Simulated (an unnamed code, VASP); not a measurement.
# Cross-check of CdS (Greenockite) between VASP and the unnamed code, part 2 of 2

One calculation is typed for both programs; each brings its own data sets. How far apart do they land? The cell is taken from a series of runs on this material, whose earlier steps may have relaxed, scaled, displaced or heated it; both programs get it as it stands.

VASP 6.6.1 and the unnamed code.

So far: The starting structure; VASP: dielectric response, PBE.

## Step 3: unnamed code: dielectric response, PBE

Level of this step: the unnamed code beside VASP: Kohn-Sham DFT, plane waves, PBE (unnamed code).

The unnamed code runs on its default PAW (the set named soft_2) files.

The same cell, functional and mesh now go to the unnamed code, which takes its cutoff from its data sets.

The input, input.yaml:

```yaml
crystal:
  lattice:
    - [4.137, 0.0, 0.0]
    - [-2.0685, 3.5827470955, 0.0]
    - [0.0, 0.0, 6.7144]
  atoms:
    - { symbol: Cd, position: [0.6666666667, 0.3333333333, 0.0] }
    - { symbol: Cd, position: [0.3333333333, 0.6666666667, 0.5] }
    - { symbol: S, position: [0.6666666667, 0.3333333333, 0.375] }
    - { symbol: S, position: [0.3333333333, 0.6666666667, 0.875] }
kpoints:
  mp_grid: { grid: [6, 6, 4] }
hamiltonian:
  xc: pbe
scf:
  occupations: { method: fixed }
dielectric: {}
```

Launch:

```
$ dft run input.yaml --threads 3 --pin off --max-ram 92160MiB --backend cuda --events-out ev --progress --plain --runs-dir out --devices 1 --max-vram 13GiB
```

Numbers of over 12 decimals in the logs are rounded to 6 here.

The log of the run:

```text
GPUs: using 1 of 1 available (devices: 1).
Engine: dft, x86_64-unknown-linux-gnu
Pseudopotentials: kind: paw
Pseudopotential: Cd, paw, valence charge 20, recommended cutoff 420 eV (normal), Cd.paw
Pseudopotential: S, paw, valence charge 6, recommended cutoff 420 eV (normal), S.paw
Functional definition: PBE
  parameter kappa = 0.804
  parameter beta = 0.066725
  exchange = pbe_x(kappa = kappa, mu = beta*pi^2/3)
  correlation = pbe_c(beta = beta)
device memory: the entry about to start is reckoned to put 2.0 GiB on a device that reports 26.8 GiB free (of which the cap on the GPU budget leaves the run 13.0 GiB)
GPU FFT provider: cuFFT
GPU libraries: cuBLAS 13.8.2, cuFFT 12.4.0, cuSOLVER 12.3.4
Crystal: 4 atoms, lattice volume = 99.520 Å³
Basis set: ecut = 420 eV, 1943 PW (Γ), exchange–correlation on 60×60×96 points (8 copies of the dense FFT grid, shifted against one another)
Bands: 32, of which v1, the nominal top of the filled ones, is band 26 counted from 1 (25 counted from 0)
Symmetry: 12 space group operations
k-points: 47 of 144 (irreducible under 2 space group operations, time reversal used)
Non-local potential: Cd, projectors of the file, l = 0: 3, l = 1: 2, l = 2: 2, l = 3: 1
Non-local potential: S, projectors of the file, l = 0: 2, l = 1: 2, l = 2: 2
PAW form: soft (Blöchl's): semilocal exchange-correlation on the pseudo side does not see the compensation charge
PAW one-centre angular grid: Cd, 590 points (default); XC on 64 Gauss nodes
PAW one-centre angular grid: S, 110 points (default); XC on 64 Gauss nodes
Initial density: superposition of atomic densities (neutral atoms: chi_scale 0, normalization atom), corrected by the library's trained network
Initial wavefunctions: pseudopotential atomic-orbital guess
GPU buffer pool allocated for 43200 grid points (all kernels)
GPU transforms: local potential and band sums: pruned to the plane-wave sphere, on 27×27×45
Functional: x = pbe(κ = 0.804, μ = 0.219515), c = pbe(β = 0.066725)
SCF iter   1: F=—  HF=-18315.619117 eV  |F-HF|=—  |Δ(HF+E_count)|=         —  Δρ=6.00e-4  dr2=4.19e-4  ethr=1.77e-3  ⟨swp⟩=4.5  Hψ=5092  notcnv=0  defer=186
preconditioner: auto → Resta (q_TF=auto, 2.449 Å⁻¹)  ε∞=4.7  [insulator: Δε(μ)=1.213 eV  Ē_g=11.668 eV  n_scr=22 (ndim 8)  ℏωp=22.3 eV  f_vac=0.127  ε∞_Penn≈4.7]
SCF iter   2: F=—  HF=-18315.620549 eV  |F-HF|=—  |Δ(HF+E_count)|=   1.43e-3  Δρ=2.80e-4  dr2=8.51e-5  ethr=8.06e-7  ⟨swp⟩=2.9  Hψ=3263  notcnv=0  defer=188
SCF iter   3: F=—  HF=-18315.620939 eV  |F-HF|=—  |Δ(HF+E_count)|=   3.90e-4  Δρ=1.07e-4  dr2=9.38e-6  ethr=1.64e-7  ⟨swp⟩=2.0  Hψ=2256  notcnv=0  defer=186
SCF iter   4: F=—  HF=-18315.621950 eV  |F-HF|=—  |Δ(HF+E_count)|=   1.01e-3  Δρ=3.90e-5  dr2=1.48e-6  ethr=1.80e-8  ⟨swp⟩=2.0  Hψ=2256  notcnv=0  defer=96
SCF iter   5: F=—  HF=-18315.621953 eV  |F-HF|=—  |Δ(HF+E_count)|=   3.16e-6  Δρ=8.22e-6  dr2=8.90e-8  ethr=2.85e-9  ⟨swp⟩=2.0  Hψ=2256  notcnv=0  defer=124
SCF iter   6: F=—  HF=-18315.621953 eV  |F-HF|=—  |Δ(HF+E_count)|=   1.61e-7  Δρ=2.20e-6  dr2=6.61e-9  ethr=1.71e-10  ⟨swp⟩=2.0  Hψ=2256  notcnv=0  defer=128
SCF iter   7: F=—  HF=-18315.621953 eV  |F-HF|=—  |Δ(HF+E_count)|=   6.25e-9  Δρ=5.42e-7  dr2=2.91e-10  ethr=1.27e-11  ⟨swp⟩=2.0  Hψ=2255  notcnv=0  defer=128
SCF iter   8: F=-18315.621953 eV  HF=-18315.621953 eV  |F-HF|=5.46e-11  |Δ(HF+E_count)|=  6.18e-10  Δρ=1.23e-7  dr2=1.94e-11  ethr=1.00e-12  ⟨swp⟩=9.4  Hψ=6101  notcnv=0
SCF 1 converged in 8 iterations: F = -18315.621953 eV  dr2 = 1.94e-11
  greatest PAW one-centre occupation: 1.000 electrons in one spin orbital (limit 2), on the Cd atom at site 1 (counted from 0), in its partial waves of l = 0
the response reads at least the filled bands of the reference SCF and the lowest empty band at each k-point, and that SCF's band table does not vouch for those bands. The notice of the band table in this run's record says why
device memory: the entry about to start is reckoned to put 0.1 GiB on a device that reports 26.9 GiB free (of which the cap on the GPU budget leaves the run 13.0 GiB)
device memory: the entry about to start is reckoned to put 1.2 GiB on a device that reports 26.9 GiB free (of which the cap on the GPU budget leaves the run 12.9 GiB)
DFPT response loops at Γ: preconditioner auto → Resta (q_TF=auto, 2.449 Å⁻¹)  ε∞=7.0 (no band partly filled); β = 1.00, the filter's whole step (`scf.mixing.beta` (0.50) is not read by the response loops at its default; to damp them type it under 1.00, their step now; it binds the ground state too); Broyden in place of MSR1
── the response to a field inside a basis, on 10×10×6 k-points: an SCF that follows is theirs, and a resumed run solves both again ──
device memory: the entry about to start is reckoned to put 0.4 GiB on a device that reports 25.3 GiB free (of which the cap on the GPU budget leaves the run 12.9 GiB)
GPU FFT provider: cuFFT
GPU libraries: cuBLAS 13.8.2, cuFFT 12.4.0, cuSOLVER 12.3.4
Bands: 27, of which v1, the nominal top of the filled ones, is band 26 counted from 1 (25 counted from 0)
k-points: 90
Initial density: handed on by an earlier stage of this run
Initial wavefunctions: pseudopotential atomic-orbital guess (no wavefunctions were taken with the density)
GPU buffer pool allocated for 43200 grid points (all kernels)
GPU transforms: band sums: pruned to the plane-wave sphere, on 27×27×45
Eigensolver: Dense (90 Hₖ)
SCF iter   1: F=—  HF=-18315.607937 eV  |F-HF|=—  |Δ(HF+E_count)|=         —  Δρ=2.98e-4  dr2=1.85e-5  ethr=1.00e-1
preconditioner: auto → Resta (q_TF=auto, 2.449 Å⁻¹)  ε∞=6.4  [insulator: Δε(μ)=1.360 eV  Ē_g=9.651 eV  n_scr=22 (ndim 8)  ℏωp=22.3 eV  f_vac=0.126  ε∞_Penn≈6.4]
SCF iter   2: F=—  HF=-18315.607946 eV  |F-HF|=—  |Δ(HF+E_count)|=   8.63e-6  Δρ=1.52e-4  dr2=5.86e-6  ethr=3.56e-8
SCF iter   3: F=—  HF=-18315.607951 eV  |F-HF|=—  |Δ(HF+E_count)|=   4.96e-6  Δρ=3.21e-5  dr2=3.51e-7  ethr=1.13e-8
SCF iter   4: F=-18315.607951 eV  HF=-18315.607951 eV  |F-HF|=5.50e-8  |Δ(HF+E_count)|=   2.08e-7  Δρ=5.71e-6  dr2=5.48e-8  ethr=6.74e-10
SCF 1 converged in 4 iterations: F = -18315.607951 eV  dr2 = 5.48e-8
device memory: the entry about to start is reckoned to put 0.1 GiB (of the 0.2 GiB reckoned in all, the device holds 0.2 GiB already) on a device that reports 26.7 GiB free (of which the cap on the GPU budget leaves the run 12.8 GiB)
device memory: the entry about to start is reckoned to put 2.3 GiB on a device that reports 26.1 GiB free (of which the cap on the GPU budget leaves the run 12.9 GiB)
DFPT response loops at Γ: preconditioner auto → Resta (q_TF=auto, 2.449 Å⁻¹)  ε∞=6.6 (no band partly filled); β = 1.00, the filter's whole step (`scf.mixing.beta` (0.50) is not read by the response loops at its default; to damp them type it under 1.00, their step now; it binds the ground state too); Broyden in place of MSR1
SCF converged after 8 iterations
Free energy (F): -18315.621953 eV
Harris-Foulkes:  -18315.621953 eV  (|F-HF|=5.46e-11)
Internal energy: -18315.621953 eV  (E = F + TS)
E sigma→0 (E₀):  -18315.621953 eV
Fermi energy:    6.867082 eV
--- Per-component energies (eV) ---
  E_band       = -1014.932589
  E_kinetic    = 1223.981988
  E_local      = -8043.202632  (includes V_loc(G=0)·N_el)
  E_nonlocal   = 124.335438
  E_hartree    = 3694.472689
  E_xc         = -547.926722
  E_vxc        = -618.413871  (∫ρ·V_xc dr)
  E_paw        = -9367.586960  (= ΣΔE_a)
  E_vpaw       = -1090.579102  (= ΣTr[D̂ρ^β])
  E_aug_tail   = 0.000032  (compensation charges beyond the density's cutoff)
  E_ewald      = -5399.695785
  E_smearing   = -0.000000  (= −TS)
  E_closure    = 0.000000  (closes the sum)
  Σ components = -18315.621953   (vs F -18315.621953, Δ=0.00e0)
--- Band table (eV; the first three rows and the last of 47) ---
  k-point 0: bands = [... 22 lower, 6.0976, 6.8235, 6.8671, 6.8671, 8.0855, 9.6692, 13.3244, 13.3244, ... 2 higher]
  k-point 1: bands = [... 22 lower, 6.2037, 6.2037, 6.7472, 6.7472, 8.9709, 9.7438, 13.1712, 13.3938, ... 2 higher]
  k-point 2: bands = [... 22 lower, 6.4686, 6.4686, 6.4686, 6.4686, 9.7289, 9.7289, 13.0501, 13.0501, ... 2 higher]
  k-point 46: bands = [... 22 lower, 4.5229, 4.9503, 5.4953, 5.8236, 10.7856, 11.5517, 12.3160, 12.7316, ... 2 higher]
--- Dielectric response (ions clamped): 3 representative field directions + reference, inside a basis on a mesh of 600 k-points (Σ response iterations 15) ---
  ε∞ (high-frequency dielectric tensor):
        5.980476     0.000000    -0.000000
        0.000000     5.980476     0.000000
       -0.000000    -0.000000     6.081020
  Born effective charges Z* (e; rows j = field, columns β = displacement):
    site 0:
         2.12171   -0.00000   -0.00000
         0.00000    2.12171    0.00000
        -0.00000    0.00000    2.20856
    site 1:
         2.12171   -0.00000    0.00000
         0.00000    2.12171   -0.00000
         0.00000   -0.00000    2.20856
    site 2:
        -2.12171    0.00000    0.00000
        -0.00000   -2.12171    0.00000
         0.00000   -0.00000   -2.20856
    site 3:
        -2.12171   -0.00000    0.00000
         0.00000   -2.12171   -0.00000
        -0.00000    0.00000   -2.20856
  Z* charge neutrality: 3.452e-3 e pre-enforcement
  solved inside a basis spanned on kpoints, on 10×10×6 k-points transformed towards the longest dipole: ε∞ is read to err by 2.5e-2, Z* by 2.2e-2 e (field_mesh: kpoints solves on kpoints); Z* is corrected for what the basis lacks
```

Run time: 52 s. Hardware: 1 × NVIDIA H100 80GB HBM3 (shared by up to 6 runs) with 3 threads of AMD EPYC 7R13 (Zen 3), shared host; peak memory 2.1 GiB.

## Step 4: Differences

Known differences besides the potentials themselves: fixed occupations in the unnamed code, narrow Gaussian smearing in VASP; VASP's response is taken on the typed mesh, the unnamed code refines its own for the field response alone; the data sets hold 52 valence electrons in the unnamed code (on its default PAW (the set named soft_2) files) and 36 in VASP; the cutoff is 420 eV in the unnamed code and 400 eV in VASP. Total energies have different zeros and are not compared.

Both answers:

```
                                     quantity  unnamed  VASP  difference
                                        ε∞ xx    5.98   6.65    -10.06 %
                                        ε∞ yy    5.98   6.65    -10.06 %
                                        ε∞ zz    6.08   6.56     -7.34 %
Born charge of Cd1 (mean of the diagonal) (e)    2.15   2.21       -0.06
 Born charge of S3 (mean of the diagonal) (e)   -2.15  -2.21       +0.06
```

## Step 5: What the set-up changes

Further runs change the set-up of one program: the unnamed code's method, potentials or start, or VASP's data sets, cutoff or form of LDA. The table gives the unnamed code less VASP for each quantity, since a change that brings one quantity closer may part another.

```
                                                          run  ε∞ xx (%)  ε∞ yy (%)  ε∞ zz (%)  Born charge of Cd1 (mean of the diagonal) (e)  Born charge of S3 (mean of the diagonal) (e)
                                                     as above        -10        -10       -7.3                                         -0.055                                         0.055
VASP with the data sets Cd_sv_GW and S and a cutoff of 480 eV        -11        -11       -8.0                                         -0.064                                         0.064
```

## Step 6: Results

```
difference in ε∞ xx (dielectric response, PBE) : -10 %
```

What this shows: The difference in ε∞ xx is -10 % (dielectric response, PBE), beyond the 5 % picked in this series as the mark of a large difference. The data sets hold unlike numbers of valence electrons (52 in the unnamed code and 36 in VASP), so part of the differences may come from the potentials. For dielectric response, PBE, no further run moves any of the tabulated differences by more than a quarter of its size. How closely two codes agree says nothing of how well the functional describes the real material.

## A fault in the set-up: too coarse a k mesh for the dielectric tensor

The main run discussed here is from an earlier part, so its input isn't shown above.

The dielectric tensor of VASP's dielectric run of CdS at PBE with ENCUT = 400 comes from a 6×6×4 mesh. It converges far more slowly with the k mesh than the energy does, because the transitions with the least energy weigh most and often lie in a small part of the zone. VASP doesn't warn of that, so only denser meshes can show it.

The rerun has a denser mesh. Changes to INCAR:

```diff
-KPAR = 2
+KPAR = 8
```

KPOINTS:

```
Automatic mesh
0
Gamma
18 18 12
0 0 0
```

KPAR shares the k points among the ranks. The runs of the test:

| run | k mesh | ε∞ xx | ε∞ zz |
| --- | --- | --- | --- |
| first run | 6×6×4 | 6.649 | 6.563 |
| the same again | 6×6×4 | 6.649 | 6.563 |
| test | 9×9×6 | 6.082 | 6.140 |
| test | 12×12×8 | 5.993 | 6.073 |
| rerun | 18×18×12 | 5.968 | 6.057 |

The last step of the series changes these results by at most 0.025 in ε∞, which is about how well the rerun is converged in this setting. The first run was on 2 MPI ranks of Intel Xeon 6975P-C (Granite Rapids), shared host. The new runs used another build of VASP 6.6.1, on 8 MPI ranks of AMD EPYC (Zen 3) in a virtual machine, shared host.

The same test was made on these other runs of the study:

| run | quantity | first | rerun |
| --- | --- | --- | --- |
| PBE dielectric run, Cd_sv_GW + S, rerun on 18×18×12 | ε∞ xx | 6.691 | 6.009 |
|  | ε∞ zz | 6.610 | 6.104 |

ε∞ xx goes from 6.649 to 5.968 (-10.3 %) and ε∞ zz goes from 6.563 to 6.057 (-7.7 %). These values supersede the first ones. Other numbers and conclusions that rest on the first run may be off too.

Beside the unnamed code, whose run is unchanged and keeps its own mesh (differences are the unnamed code less VASP):

| quantity | unnamed code | VASP, first | VASP, rerun | difference, first | difference, rerun |
| --- | --- | --- | --- | --- | --- |
| ε∞ xx, PBE dielectric run, Cd + S | 5.980 | 6.649 | 5.968 | -0.669 | +0.013 |
| ε∞ zz, PBE dielectric run, Cd + S | 6.081 | 6.563 | 6.057 | -0.482 | +0.024 |
| mean Born charge of the first Cd (e), PBE dielectric run, Cd + S | 2.151 | 2.206 | 2.161 | -0.055 | -0.010 |
| mean Born charge of the first S (e), PBE dielectric run, Cd + S | -2.151 | -2.206 | -2.161 | +0.055 | +0.010 |
| mean Born charge of the first Cd (e), PBE dielectric run, Cd_sv_GW + S | 2.151 | 2.214 | 2.170 | -0.064 | -0.019 |
| mean Born charge of the first S (e), PBE dielectric run, Cd_sv_GW + S | -2.151 | -2.214 | -2.170 | +0.064 | +0.019 |

The rerun lies closer to the unnamed code in every row, so VASP's set-up was at least part of the first difference there.

[Lines on the potential files, build, host, timing and source positions are cut from VASP's logs without a mark.]

[Logs are printed without paths, hosts, clocks, repeated set-up lines and the standing remarks that a program may print on its own settings, such as how far it seeks lower states.]

[Hosts, paths, dates, database ids (printed as entryN), source tags and the programs' standing remarks are cut or masked in the printed files.]

[VASP runs that did not converge can be left out without a line of their own.]
